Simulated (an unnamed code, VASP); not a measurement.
# Te2Mo: VASP beside the unnamed code, part 2 of 2

One calculation is typed for both programs; each brings its own data sets. How far apart do they land? The cell is taken from a series of runs on this material, whose earlier steps may have relaxed, scaled, displaced or heated it; both programs get it as it stands.

VASP 6.6.1 and the unnamed code.

So far: The structure; VASP: zone-centre phonons, PBEsol.

**3. The unnamed code: zone-centre phonons, PBEsol**

Level of this step: the unnamed code beside VASP: Kohn-Sham DFT, plane waves, PBEsol (unnamed code).

The unnamed code runs on its PAW soft_1 files.

The same cell, functional, mesh and smearing now go to the unnamed code, which takes its cutoff from its data sets.

input.yaml

```yaml
crystal:
  lattice:
    - [3.4296028271, 0.0, 0.0]
    - [-1.7148014135, 2.9107207097, 0.0]
    - [0.0, 0.0, 30.424]
  atoms:
    - { symbol: Mo, position: [0.0, 0.0, 0.328687878] }
    - { symbol: Te, position: [0.3355030234, 0.6710060468, 0.3904758112] }
    - { symbol: Te, position: [0.6644969766, 0.3289939532, 0.2668999448] }
  periodic: [true, true, false]
kpoints:
  mp_grid: { grid: [15, 15, 1] }
hamiltonian:
  xc: pbesol
  pseudopotentials: { kind: paw, paw: { folder: soft_1 }, xc_functional: pbe }
scf:
  occupations: { method: methfessel_paxton, width: 0.2 }
output:
  eigenvalues: true
phonons:
  method: dfpt
```

Run with:

```bash
dft run input.yaml --threads 4 --pin off --max-ram 16384MiB --backend cpu --events-out ev --progress --plain --runs-dir out
```

Numbers of over 12 decimals in the logs are rounded to 6 here.

Log:

```text
Warning: crystal.symmetry: narrowed to the stabiliser of the run's FFT grids — unitary ops 4 → 2. A phonons.method: dfpt run fills in the rows of the dynamical matrix that it does not solve by its symmetry operations, which is exact only for operations that map its FFT grids onto themselves: filled in by any other, the frequencies could depend on the order in which like atoms are typed, or, by more than the grids' own error, on where the crystal sits among the grids' points. Excluded: 2 operations. The run can therefore solve more perturbations, solve them on more k-points, or both, and cost more. [rest of the remark cut]
Engine: dft, aarch64-unknown-linux-gnu
Pseudopotentials: kind: paw
Pseudopotential: Mo, paw, valence charge 14, recommended cutoff 420 eV (normal), soft_1/Mo.paw
Pseudopotential: Te, paw, valence charge 16, recommended cutoff 420 eV (normal), soft_1/Te.paw
Functional definition: PBEsol
  exchange = pbesol_x
  correlation = pbesol_c
Crystal: 3 atoms, lattice volume = 303.711 Å³
Basis set: ecut = 420 eV, 5953 PW (Γ), exchange–correlation on 48×48×432 points (8 copies of the dense FFT grid, shifted against one another)
Bands: 28, of which v1, the nominal top of the filled ones, is band 23 counted from 1 (22 counted from 0)
Symmetry: 4 space group operations
k-points: 64 of 225 (irreducible under 2 space group operations, time reversal used)
Non-local potential: Mo, projectors of the file, l = 0: 3, l = 1: 2, l = 2: 2, l = 3: 1
Non-local potential: Te, projectors of the file, l = 0: 2, l = 1: 2, l = 2: 2, l = 3: 1
PAW form: soft (Blöchl's): semilocal exchange-correlation on the pseudo side does not see the compensation charge
PAW frozen core: Mo, regenerated for the run's functional, and the local potential with it (the file was generated under x = pbe(κ = 0.804, μ = 0.219515), c = pbe(β = 0.066725))
PAW frozen core: Te, regenerated for the run's functional, and the local potential with it (the file was generated under x = pbe(κ = 0.804, μ = 0.219515), c = pbe(β = 0.066725))
PAW one-centre angular grid: Mo, 590 points (default); XC on 64 Gauss nodes
PAW one-centre angular grid: Te, 590 points (default); XC on 64 Gauss nodes
Initial density: superposition of atomic densities (neutral atoms: chi_scale 0, normalization atom)
Initial wavefunctions: pseudopotential atomic-orbital guess
Functional: x = pbesol(κ = 0.804, μ = 0.123457), c = pbesol(β = 0.046)
SCF iter   1: F=—  HF=-18701.687527 eV  |F-HF|=—  |Δ(HF+E_count)|=         —  Δρ=2.34e-2  dr2=2.31e0  ethr=3.10e-3  ⟨swp⟩=15.9  Hψ=13870  notcnv=0
preconditioner: auto → LDOS  [metal: Δε(μ)=0.021 eV  Ē_g=7.799 eV  σ=0.200 eV  W_gap=0.09  n_scr=18 (ndim 8)  ℏωp=9.0 eV  f_vac=0.734  D(μ)=0.64/eV (n_scr^D=4)  β→1.0]
SCF iter   2: F=—  HF=-18701.735372 eV  |F-HF|=—  |Δ(HF+E_count)|=   4.78e-2  S|Δr|=    0.00e0  Δρ=2.57e-2  dr2=3.00e0  ethr=3.10e-3  ⟨swp⟩=4.5  Hψ=5112  notcnv=0  defer=7
SCF iter   3: F=—  HF=-18700.979922 eV  |F-HF|=—  |Δ(HF+E_count)|=   7.55e-1  S|Δr|=    0.00e0  Δρ=3.57e-3  dr2=6.76e-2  ethr=3.10e-3  ⟨swp⟩=4.0  Hψ=5143  notcnv=0  defer=10
SCF iter   4: F=—  HF=-18700.968746 eV  |F-HF|=—  |Δ(HF+E_count)|=   1.12e-2  S|Δr|=    0.00e0  Δρ=8.63e-4  dr2=1.03e-2  ethr=1.47e-4  ⟨swp⟩=2.9  Hψ=3121  notcnv=0  defer=8
SCF iter   5: F=—  HF=-18700.966883 eV  |F-HF|=—  |Δ(HF+E_count)|=   1.86e-3  S|Δr|=    0.00e0  Δρ=2.38e-4  dr2=2.27e-4  ethr=2.25e-5  ⟨swp⟩=3.9  Hψ=3884  notcnv=0  defer=8
SCF iter   6: F=—  HF=-18700.966944 eV  |F-HF|=—  |Δ(HF+E_count)|=   6.11e-5  S|Δr|=    0.00e0  Δρ=6.06e-5  dr2=9.23e-6  ethr=4.94e-7  ⟨swp⟩=3.0  Hψ=3536  notcnv=0  defer=8
SCF iter   7: F=—  HF=-18700.966952 eV  |F-HF|=—  |Δ(HF+E_count)|=   7.40e-6  S|Δr|=    0.00e0  Δρ=1.47e-5  dr2=4.02e-7  ethr=2.01e-8  ⟨swp⟩=3.4  Hψ=3974  notcnv=0  defer=8
SCF iter   8: F=—  HF=-18700.966941 eV  |F-HF|=—  |Δ(HF+E_count)|=   1.09e-5  S|Δr|=    0.00e0  Δρ=3.73e-6  dr2=3.81e-8  ethr=8.75e-10  ⟨swp⟩=3.5  Hψ=4197  notcnv=0  defer=8
SCF iter   9: F=—  HF=-18700.966941 eV  |F-HF|=—  |Δ(HF+E_count)|=   2.37e-8  S|Δr|=    0.00e0  Δρ=8.99e-7  dr2=3.69e-9  ethr=8.28e-11  ⟨swp⟩=3.7  Hψ=4272  notcnv=0  defer=8
SCF iter  10: F=—  HF=-18700.966941 eV  |F-HF|=—  |Δ(HF+E_count)|=  9.06e-10  S|Δr|=    0.00e0  Δρ=1.79e-7  dr2=9.46e-11  ethr=8.02e-12  ⟨swp⟩=3.8  Hψ=4197  notcnv=0  defer=8
SCF iter  11: F=—  HF=-18700.966941 eV  |F-HF|=—  |Δ(HF+E_count)|=   1.09e-9  S|Δr|=    0.00e0  Δρ=6.49e-8  dr2=1.32e-11  ethr=1.00e-12  ⟨swp⟩=18.0  Hψ=15513  notcnv=0
SCF iter  12: F=-18700.966941 eV  HF=-18700.966941 eV  |F-HF|=3.64e-11  |Δ(HF+E_count)|=  2.18e-11  S|Δr|=    0.00e0  Δρ=1.29e-8  dr2=4.60e-13  ethr=1.00e-12  ⟨swp⟩=8.3  Hψ=9599  notcnv=0
SCF 1 converged in 12 iterations: F = -18700.966941 eV  dr2 = 4.60e-13
  greatest PAW one-centre occupation: 0.998 electrons in one spin orbital (limit 2), on the Mo atom at site 0 (counted from 0), in its partial waves of l = 0
DFPT response loops at Γ: preconditioner auto → none (partly filled bands, converged f_vac=0.739); β = 0.50; Broyden in place of MSR1
SCF converged after 12 iterations
Stability not checked: this state was not tested for a lower state beside it, because cold or Methfessel-Paxton smearing, or corrected tetrahedra, fill the levels in a way that the test cannot read (fill_not_monotonic; see scf.lower_state_search)
Free energy (F): -18700.966941 eV
Harris-Foulkes:  -18700.966941 eV  (|F-HF|=3.64e-11)
Internal energy: -18700.973281 eV  (E = F + TS)
E sigma→0 (E₀):  -18700.968526 eV
Entropy (-TS):   0.006340 eV (2.113 meV/atom)
Fermi energy:    -4.250923 eV
--- Per-component energies (eV) ---
  E_band       = -1362.539970
  E_kinetic    = 770.194478
  E_local      = -113262.920083  (includes V_loc(G=0)·N_el)
  E_nonlocal   = 289.166115
  E_hartree    = 56110.280282
  E_xc         = -418.977713
  E_vxc        = -423.994033  (∫ρ·V_xc dr)
  E_paw        = -12343.044264  (= ΣΔE_a)
  E_vpaw       = -955.547292  (= ΣTr[D̂ρ^β])
  E_aug_tail   = 0.000217  (compensation charges beyond the density's cutoff)
  E_ewald      = 50153.368765
  E_core_change = 0.958922  (= ΣΔE_core)
  E_smearing   = 0.006340  (= −TS)
  E_closure    = -0.000000  (closes the sum)
  Σ components = -18700.966941   (vs F -18700.966941, Δ=0.00e0)
--- Band table (eV; the first three rows and the last of 64) ---
  k-point 0: bands = [... 19 lower, -6.4471, -5.8326, -4.9847, -4.8277, -2.4317, -2.2223, -0.6860 (-0.6885°), -0.4466, ... 1 higher]
  k-point 1: bands = [... 19 lower, -6.3721, -5.8216, -5.0729, -4.9332, -2.5963, -2.4283, -0.7294, -0.5806, ... 1 higher]
  k-point 2: bands = [... 19 lower, -6.3405, -5.8719, -5.2596, -5.2564, -3.2494, -2.4821, -1.6345 (-1.6345°), -0.7510, ... 1 higher]
  k-point 63: bands = [... 19 lower, -7.8415, -7.5710, -6.7535, -4.4690, -4.0906, -3.0201, -2.8054, -1.1290, ... 1 higher]
  ° read free of the cell's end (the report's vacuum.weakly_bound_levels)
--- Phonons (Γ-DFPT): 9 representative perturbations + reference, on 64 of 225 k-points (Σ response iterations 37) ---
  ASR residual: 8.448e-5 → 0.000e0 eV/Å²; symmetrization residual: 4.868e-5 eV/Å²
  The last average, over the group as it would stand without the narrowing to the FFT grids, took up to 8.251e-6 eV/Å² of the zone centre's force constants
  ASR residual per site (eV/Å²): 8.45e-5 5.35e-5 3.68e-5
  Γ frequencies (cm⁻¹): 0.00 0.00 0.00 112.24 113.09 164.82 181.05 185.27 247.94
  non-analytic LO–TO correction: not included (Born effective charges unavailable; polar crystals: no LO–TO splitting at Γ)
```

It took 2.4 min on 4 threads of Arm Neoverse V1, shared host; peak memory 2 GiB.

In the SCF lines HF is the Harris–Foulkes energy and dr2 the Hartree energy of the density residual, in eV; the loop may stop once dr2 is under the threshold and the program's other checks hold. Hψ counts applications of the Hamiltonian.

**4. Side by side**

Known differences besides the potentials themselves: the unnamed code cuts the interaction across the vacuum, VASP repeats the sheet with a dipole correction (LDIPOL); the data sets hold 46 valence electrons in the unnamed code (on its PAW soft_1 files) and 26 in VASP; the cutoff is 420 eV in the unnamed code and 500 eV in VASP; the unnamed code makes its cores anew for this functional, VASP keeps those of its PBE data sets. Total energies have different zeros and are not compared.

Compared:

| quantity | unnamed code | VASP | difference |
| --- | --- | --- | --- |
| frequency 1 of the sorted lists (cm⁻¹) | 0.0 | -123.5 | +123.5 |

That frequency is where the two lists differ most. Here are all the zone-centre modes by rising frequency (cm⁻¹; imaginary ones negative). Three are rigid translations and should lie at zero:

| program | modes |
| --- | --- |
| unnamed code | 0.0, 0.0, 0.0, 112.2, 113.1, 164.8, 181.1, 185.3, 247.9 |
| VASP | -123.5, -0.1, 0.0, 112.3, 113.1, 165.4, 181.2, 185.2, 362.4 |

Not compared: the zone-centre modes one by one (VASP has an acoustic mode far from zero). Where the cell holds vacuum, a pressure given here is an average over it and none of the material.

**5. What came out**

```yaml
difference_in_frequency_1_of_the_sorted_lists_zone_centre_phonons_pbesol: 124 cm⁻¹
```

The difference in frequency 1 of the sorted lists is 124 cm⁻¹ (zone-centre phonons, PBEsol). The data sets hold unlike numbers of valence electrons (46 in the unnamed code and 26 in VASP), so part of the differences may come from the potentials. What causes the difference of the zone-centre phonons, PBEsol pair stays open here. How closely two codes agree says nothing of how well the functional describes the real material.

**A fault in the set-up: the dipole correction in a response run**

The run discussed here is shown in an earlier part, not in this one.

The input of VASP's phonon run of Te2Mo at PBEsol combines linear response (IBRION = 8) with the dipole correction (LDIPOL). VASP doesn't warn of that, but in this version the combination can spoil the modes that move atoms along the normal. The modes show it: a free slab can be moved in any direction at no cost, so three of them must be zero, yet only two lie within 10 cm⁻¹ of zero.

The rerun leaves the dipole correction out. Changes to INCAR:

```diff
-LDIPOL = .TRUE.
-IDIPOL = 3
-DIPOL = 0.5 0.5 0.329
-LVHAR = .TRUE.
-KPAR = 2
+KPAR = 16
```

KPAR shares the k points among the ranks. Before and after:

| run | LDIPOL |
| --- | --- |
| first run | on |
| rerun | off |
| finite displacements | on |

The modes in cm⁻¹, with imaginary ones negative and each column sorted, so that a row need not be the same vibration throughout:

| no. | first run | rerun | finite displacements | unnamed code, unchanged |
| --- | --- | --- | --- | --- |
| 1 | -123.5 | -0.1 | 0.0 | 0.0 |
| 2 | -0.1 | 0.0 | 0.0 | 0.0 |
| 3 | 0.0 | 0.0 | 0.0 | 0.0 |
| 4 | 112.3 | 112.3 | 112.2 | 112.2 |
| 5 | 113.1 | 113.1 | 113.1 | 113.1 |
| 6 | 165.4 | 165.3 | 165.3 | 164.8 |
| 7 | 181.2 | 181.2 | 181.1 | 181.1 |
| 8 | 185.2 | 185.2 | 185.3 | 185.3 |
| 9 | 362.4 | 250.6 | 248.9 | 247.9 |

Finite displacements (IBRION = 6) are an independent check, and do work with the dipole correction. Row by row, the rerun and that check differ by at most 1.8 cm⁻¹. Differences are taken before rounding. The first run was on 2 MPI ranks of AMD EPYC 7R43 (Zen 3), shared host. The new runs used another build of VASP 6.6.1, on 16 MPI ranks of AMD EPYC (Zen 4) in a virtual machine, shared host.

Row by row, the first run and the rerun differ most at no. 1 (-123.5 against -0.1 cm⁻¹) and no. 9 (362.4 against 250.6 cm⁻¹). Row by row, the rerun and the unnamed code differ by at most 2.7 cm⁻¹. These values supersede the first ones. Other numbers and conclusions above still rest on the first settings, and may be off too.

[Lines on the potential files, build, host, timing and source positions are cut from VASP's logs without a mark.]

[Logs are printed without paths, hosts, clocks, repeated set-up lines and the standing remarks that a program may print on its own settings, such as how far it seeks lower states.]

[Hosts, paths, dates, database ids (printed as entryN), source tags and the programs' standing remarks are cut or masked in the printed files.]

[VASP runs that did not converge can be left out without a line of their own.]
